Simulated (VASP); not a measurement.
# Al8H in VASP: relaxation of the atoms with PBE

Aim: the relaxation of the atoms of Al8H with PBE.

All numbers are computed with VASP 6.6.1; they aren't measurements. Logs are shortened: lines on timing, memory, paths and dates and some standing lists are left out, and cuts for length are marked.

### 1 The cell of the first run

The cell holds a slab with vacuum, 9 atoms: a = 2.854 Å, b = 2.854 Å, c = 31.975 Å, α = 90.00°, β = 90.00°, γ = 120.00°.

### 2 Relaxation of the atoms, PBE

File INCAR:

```
  PREC = Accurate
  ENCUT = 520
  EDIFF = 1E-6
  ISMEAR = 0
  SIGMA = 0.1
  LREAL = False
  LASPH = True
  NELM = 100
  ALGO = Normal
  ISIF = 2
  LWAVE = False
  LCHARG = False
  LDIPOL = True
  IDIPOL = 3
  DIPOL = 0.5 0.5 0.412
  GGA = PE
  IBRION = 2
  NSW = 50
  EDIFFG = -0.025
```

File KPOINTS:

```
Automatic mesh
0
Gamma
  9 9 1
```

File POSCAR:

```
Al8H
1.0
    2.8535431553      0.0000000000      0.0000000000
   -1.4267715776      2.4712408633      0.0000000000
    0.0000000000      0.0000000000     31.9749291745
Al H
8 1
Selective dynamics
Direct
    0.3333333333      0.6666666667      0.1250980097  F F F
    0.0000000000      0.0000000000      0.1984481219  F F F
    0.6666666667      0.3333333333      0.2717982342  F F F
    0.0000000000      0.0000000000      0.3451483464  F F F
    0.3333333333      0.6666666667      0.4179223923  F F F
    0.0000000000      0.0000000000      0.4916598226  F F F
    0.6666666667      0.3333333333      0.5654146322  F F F
    0.0000000000      0.0000000000      0.6403432221  T T T
    0.0000000000      0.5000000000      0.6546067820  F F T
```

Potentials or basis: VASP PAW PBE potentials, release 64 (Al, H).

Launch:

```bash
$ cat potpaw_PBE.64/Al/POTCAR potpaw_PBE.64/H/POTCAR > POTCAR
$ mpirun -np 1 vasp_std > vasp.out
```

OUTCAR:

```text
PREC = Accurate
   ENCUT = 520
   EDIFF = 1E-6
   ISMEAR = 0
   LREAL = False
   LASPH = True
   NELM = 100
   ISIF = 2
   GGA = PE
   IBRION = 2
   NSW = 50
   EDIFFG = -0.025

 ion  position               nearest neighbor table
   1  0.333  0.667  0.125-   2 2.87   2 2.87   2 2.87
   2  0.000  0.000  0.198-   1 2.87   1 2.87   1 2.87   3 2.87   3 2.87   3 2.87
   3  0.667  0.333  0.272-   4 2.87   4 2.87   4 2.87   2 2.87   2 2.87   2 2.87
   4  0.000  0.000  0.345-   5 2.85   5 2.85   5 2.85   3 2.87   3 2.87   3 2.87
   5  0.333  0.667  0.418-   4 2.85   4 2.85   4 2.85   6 2.88   6 2.88   6 2.88
   6  0.000  0.000  0.492-   5 2.88   5 2.88   5 2.88   7 2.88   7 2.88   7 2.88
   7  0.667  0.333  0.565-   6 2.88   6 2.88   6 2.88   8 2.91   8 2.91   8 2.91
   8  0.000  0.000  0.640-   9 1.50   9 1.50   7 2.91   7 2.91   7 2.91
   9  0.000  0.500  0.655-   8 1.50   8 1.50

  LATTYP: Found a hexagonal cell.
 ALAT       =     2.8535431553
 C/A-ratio  =    11.2053427736

  Lattice vectors:

 A1 = (   2.8535431553,   0.0000000000,   0.0000000000)
 A2 = (  -1.4267715776,   2.4712408633,   0.0000000000)
 A3 = (   0.0000000000,   0.0000000000,  31.9749291745)

Analysis of symmetry for initial positions (statically):
=====================================================================
 Subroutine PRICEL returns:
 Original cell was already a primitive cell.

 Routine SETGRP: Setting up the symmetry group for a
 hexagonal supercell.

 Subroutine GETGRP returns: Found  2 space group operations
 (whereof  2 operations were pure point group operations)
 out of a pool of 24 trial point group operations.

The static configuration has the point symmetry C_1h.

Analysis of symmetry for dynamics (positions and initial velocities):
=====================================================================
 Subroutine PRICEL returns:
 Original cell was already a primitive cell.

 Routine SETGRP: Setting up the symmetry group for a
 hexagonal supercell.

 Subroutine GETGRP returns: Found  2 space group operations
 (whereof  2 operations were pure point group operations)
 out of a pool of 24 trial point group operations.

The dynamic configuration has the point symmetry C_1h.

Analysis of constrained symmetry for selective dynamics:
=====================================================================
 Subroutine PRICEL returns:
 Original cell was already a primitive cell.

 Routine SETGRP: Setting up the symmetry group for a
 hexagonal supercell.

 Subroutine GETGRP returns: Found  2 space group operations
 (whereof  2 operations were pure point group operations)
 out of a pool of 24 trial point group operations.

The constrained configuration has the point symmetry C_1h.

 Subroutine INISYM returns: Found  2 space group operations
 (whereof  2 operations are pure point group operations),
 and found     1 'primitive' translations

----------------------------------------------------------------------------------------

                                     Primitive cell

  volume of cell :     225.4806

  direct lattice vectors                    reciprocal lattice vectors
     2.853543155  0.000000000  0.000000000     0.350441520  0.202327506  0.000000000
    -1.426771578  2.471240863  0.000000000     0.000000000  0.404655012  0.000000000
     0.000000000  0.000000000 31.974929175     0.000000000  0.000000000  0.031274502

  length of vectors
     2.853543155  2.853543155 31.974929175     0.404655012  0.404655012  0.031274502

  position of ions in fractional coordinates (direct lattice)
     0.333333333  0.666666667  0.125098010
     0.000000000  0.000000000  0.198448122
     0.666666667  0.333333333  0.271798234
     0.000000000  0.000000000  0.345148346
     0.333333333  0.666666667  0.417922392
     0.000000000  0.000000000  0.491659823
     0.666666667  0.333333333  0.565414632
     0.000000000  0.000000000  0.640343222
     0.000000000  0.500000000  0.654606782

  ion indices of the primitive-cell ions
   primitive index   ion index
                 1           1
                 2           2
                 3           3
                 4           4
                 5           5
                 6           6
                 7           7
                 8           8
                 9           9

----------------------------------------------------------------------------------------

 KPOINTS: Automatic mesh

Automatic generation of k-mesh.
 Grid dimensions read from file:
 generate k-points for:    9    9    1

 Generating k-lattice:

  Cartesian coordinates                     Fractional coordinates (reciprocal lattice)
     0.038937947  0.022480834  0.000000000     0.111111111 -0.000000000  0.000000000
     0.000000000  0.044961668  0.000000000     0.000000000  0.111111111  0.000000000
     0.000000000  0.000000000  0.031274502     0.000000000  0.000000000  1.000000000

  Length of vectors
     0.044961668  0.044961668  0.031274502

  Shift w.r.t. Gamma in fractional coordinates (k-lattice)
     0.000000000  0.000000000  0.000000000

 Subroutine IBZKPT returns following result:
 ===========================================

 Found     25 irreducible k-points:

 Following reciprocal coordinates:
            Coordinates               Weight
  0.000000  0.000000  0.000000      1.000000
  0.111111  0.000000  0.000000      2.000000
  0.000000  0.111111  0.000000      4.000000
  0.222222  0.000000  0.000000      2.000000
  0.000000  0.222222  0.000000      4.000000
  0.333333  0.000000  0.000000      2.000000
[... 16 lines left out ...]
 -0.222222 -0.444444  0.000000      4.000000
  0.444444  0.333333  0.000000      4.000000
   k-points           NKPTS =     25   k-points in BZ     NKDIM =     25   number of bands    NBANDS=     17
   number of dos      NEDOS =    301   number of ions     NIONS =      9
   total plane-waves  NPLWV = 138240
   dimension x,y,z NGX =    24 NGY =   24 NGZ =  240
   dimension x,y,z NGXF=    48 NGYF=   48 NGZF=  480
   ions per type =               8   1
   NGX,Y,Z   is equivalent  to a cutoff of  13.98, 13.98, 12.48 a.u.
   NGXF,Y,Z  is equivalent  to a cutoff of  27.96, 27.96, 24.96 a.u.
 SYSTEM =  unknown system
   PREC   = accura    normal or accurate (medium, high low for compatibility)
   ISTART =      0    job   : 0-new  1-cont  2-samecut
   ICHARG =      2    charge: 1-file 2-atom 10-const
   ISPIN  =      1    spin polarized calculation?
   LNONCOLLINEAR =      F non collinear calculations
   LSORBIT =      F    spin-orbit coupling
   LASPH  =      T    aspherical Exc in radial PAW
   ENCUT  =  520.0 eV  38.22 Ry    6.18 a.u.   5.31  5.31 59.45*2*pi/ulx,y,z
   NELM   =    100;   NELMIN=  2; NELMDL= -5     # of ELM steps
   EDIFF  = 0.1E-05   stopping-criterion for ELM
   LREAL  =      F    real-space projection
   EDIFFG = -.3E-01   stopping-criterion for IOM
   NSW    =     50    number of steps for IOM
   IBRION =      2    ionic relax: 0-MD 1-quasi-New 2-CG
   NFREE  =      1    steps in history (QN), initial steepest desc. (CG)
   ISIF   =      2    stress and relaxation
   ISYM   =      2    0-nonsym 1-usesym 2-fastsym
   POTIM  = 0.5000    time-step for ionic-motion
   TEBEG  =    0.0;   TEEND  =   0.0 temperature during run
   PSTRESS=    0.0 pullay stress
   NELECT =      25.0000    total number of electrons
   NUPDOWN=      -1.0000    fix difference up-down
   EMIN   =  10.00;   EMAX   =-10.00  energy-range for DOS
   EFERMI =   0.00;   METHOD = LEGACY
   ISMEAR =     0;   SIGMA  =   0.10  broadening in eV -4-tet -1-fermi 0-gaus
   EFERMI_NEDOS =   21; number of points for ismear=-14 and -15
   IALGO  =     38    algorithm
   IMIX   =      4    mixing-type and parameters
     AMIX     =   0.40;   BMIX     =  1.00
     AMIX_MAG =   1.60;   BMIX_MAG =  1.00
  volume/ion in A,a.u.               =      25.05       169.07
  Fermi-wavevector in a.u.,A,eV,Ry     =   0.786475  1.486223  8.415795  0.618544
  Thomas-Fermi vector in A             =   1.891021
   LORBIT       =      0    0 simple, 1 ext, 2 COOP (PROOUT), +10 PAW based schemes
   GGA     = PE    functional components
   LHFCALC =     F    Hartree Fock is set to
   AEXX    =    0.0000 exact exchange contribution
   IVDW    =     0    specifies the selected vdW correction
   LEPSILON=     F    determine dielectric tensor
   LRPA    =     F    only Hartree local field effects (RPA)
 conjugate gradient relaxation of ions
 non-spin polarized calculation
 Gauss-broadening in eV      SIGMA  =   0.10
  energy-cutoff  :      520.00
  volume of cell :      225.48
 maximum number of plane-waves:      6109
 NGX is ok and might be reduce to    24

--------------------------------------- Ionic step        1  -------------------------------------------

 number of electron      25.0000000 magnetization

 Free energy of the ion-electron system (eV)
  ---------------------------------------------------
  ext. energy  EPLUGINS =         0.00000000
  ---------------------------------------------------
  free energy    TOTEN  =       -31.10475116 eV

  energy without entropy =      -31.08529073  energy(sigma->0) =      -31.09502094

------------------------ aborting loop because EDIFF is reached ----------------------------------------

  FORCE on cell =-STRESS in cart. coord.  units (eV):
  Direction    XX          YY          ZZ          XY          YZ          ZX
  --------------------------------------------------------------------------------------
  -------------------------------------------------------------------------------------
  Total        1.4515972      4.8411487      1.1860248     -2.9354377      0.0797655      0.1381578
  in kB       10.3144860     34.3993227      8.4274317    -20.8580805      0.5667824      0.9816959
  external PRESSURE =      17.7137468 kB  Pullay stress =       0.0000000 kB
[... 161 lines left out ...]
 number of electron      25.0000000 magnetization

------------------------ aborting loop because EDIFF is reached ----------------------------------------

 vacuum level on the upper side and lower side of the slab       (xc-potential included)        -0.050         0.038

  FORCE on cell =-STRESS in cart. coord.  units (eV):
  Direction    XX          YY          ZZ          XY          YZ          ZX
  --------------------------------------------------------------------------------------
  -------------------------------------------------------------------------------------
  Total        0.0865345     -0.1365571      2.6513382      0.1932030      0.0934906      0.1619304
  in kB        0.6148809     -0.9703214     18.8393800      1.3728254      0.6643076      1.1506145
  external PRESSURE =       6.1613131 kB  Pullay stress =       0.0000000 kB
[... 153 lines left out ...]
  FREE ENERGIE OF THE ION-ELECTRON SYSTEM (eV)
  ---------------------------------------------------
  free  energy   TOTEN  =       -32.1643186821 eV

  energy  without entropy=      -32.1375178404  energy(sigma->0) =      -32.15091826

 dipolmoment           0.000000      0.000000     -0.003827 electrons x Angstroem

--------------------------------------- Ionic step        9  -------------------------------------------

 number of electron      25.0000001 magnetization

 dipolmoment           0.000000      0.000000      0.006025 electrons x Angstroem

 Free energy of the ion-electron system (eV)
  ---------------------------------------------------
  ext. energy  EPLUGINS =         0.00000000
  ---------------------------------------------------
  free energy    TOTEN  =       -32.16629123 eV

  energy without entropy =      -32.14002197  energy(sigma->0) =      -32.15315660

 E-fermi :   3.0751     XC(G=0):  -6.6765

 val. band max:        3.0641273513   @ k =  -0.1111   0.4444   0.0000
 cond. band min:       3.0806217362   @ k =  -0.2222  -0.4444   0.0000
 fundamental gap:      0.0164943848
 Fermi energy:         3.0750685838

 k-point     1 :       0.0000    0.0000    0.0000
  band No.  band energies     occupation
      1      -8.0020      2.00000
      2      -7.8071      2.00000
      3      -7.4069      2.00000
      4      -6.8096      2.00000
      5      -6.0435      2.00000
      6      -5.1024      2.00000
[... 457 lines left out ...]
      4      -1.4799      2.00000
      5      -0.8120      2.00000
      6      -0.0760      2.00000
[... 9 lines left out ...]
     16       3.1502      0.28811
     17       3.6342      0.00000

 [... further k-points ...]

------------------------ aborting loop because EDIFF is reached ----------------------------------------

 vacuum level on the upper side and lower side of the slab       (xc-potential included)        -0.253        -0.385

  FORCE on cell =-STRESS in cart. coord.  units (eV):
  Direction    XX          YY          ZZ          XY          YZ          ZX
  --------------------------------------------------------------------------------------
  -------------------------------------------------------------------------------------
  Total       -1.0650180     -1.5967057      0.8354269      0.4604551     -0.0108400     -0.0187755
  in kB       -7.5676042    -11.3455707      5.9362189      3.2718150     -0.0770251     -0.1334114
  external PRESSURE =      -4.3256520 kB  Pullay stress =       0.0000000 kB
[... 24 lines left out ...]
  FREE ENERGIE OF THE ION-ELECTRON SYSTEM (eV)
  ---------------------------------------------------
  free  energy   TOTEN  =       -32.1662912304 eV

  energy  without entropy=      -32.1400219739  energy(sigma->0) =      -32.15315660

 reached required accuracy - stopping structural energy minimisation

 vacuum level on the upper side and lower side of the slab         7.039         6.904
```

Wall time 28 min (1 thread of Intel Xeon 8259CL, shared host); peak memory 0.42 GiB.

What came out:

- Free energy: -32.1663 eV
- Energy gained by relaxing: 117.9 meV/atom
- Ionic steps: 9

Step by step:
```
step  energy change (eV)  largest force on free atoms (eV/Å)  pressure (GPa)
   1              0.0000                              2.6749            1.77
   2             -0.6096                              2.0482            1.17
   3             -0.9378                              0.7700            0.68
   4             -0.9532                              0.4422            0.61
   5             -0.9531                              0.4555            0.62
   6             -0.9726                              0.4135            0.50
   7             -1.0180                              0.2910            0.19
   8             -1.0596                              0.0627           -0.33
   9             -1.0615                              0.0097           -0.43
```

Final structure:
```
Al H
1.0
     2.85354    0.00000    0.00000
    -1.42677    2.47124    0.00000
     0.00000    0.00000   31.97493
Al H
8 1
Direct
  0.33333 0.66667 0.12510
  0.00000 0.00000 0.19845
  0.66667 0.33333 0.27180
  0.00000 0.00000 0.34515
  0.33333 0.66667 0.41792
  0.00000 0.00000 0.49166
  0.66667 0.33333 0.56541
  0.00305 0.00153 0.63842
  0.00000 0.50000 0.67416
```

Caveat: the highest band isn't always empty, so the run may have too few bands.

Refining the calculation:

There is a warning in the output of the VASP run above:

```
Your highest band is occupied at some k-points! Unless you are
performing a calculation for an insulator or semiconductor, without
unoccupied bands, you have included TOO FEW BANDS!! Please increase
the parameter NBANDS in file INCAR to ensure that the highest band
is unoccupied at all k-points. It is always recommended to include
a few unoccupied bands to accelerate the convergence of
molecular-dynamics runs (even for insulators or semiconductors),
since the presence of unoccupied bands improves wavefunction
prediction and helps to suppress 'band-crossings'.
```

With 17 bands the highest one wasn't always empty. A run without an empty band can't tell whether further states should be occupied, and if they should, its results are off.

So the calculation was run again with this line in the INCAR, and nothing else changed:

```
NBANDS = 24
```

The warning no longer appears.

|  | first run | second run |
| --- | --- | --- |
| energy per atom, σ → 0 (eV) | -3.5726 | -3.5726 |
| pressure (GPa) | -0.43 | -0.41 |

Here the values hardly move, which could only be known by checking.

Both runs used VASP 6.6.1, the later one in a build with local bug fixes. The second took 18 min on one core of an Intel Xeon 6975P-C, on a shared host.
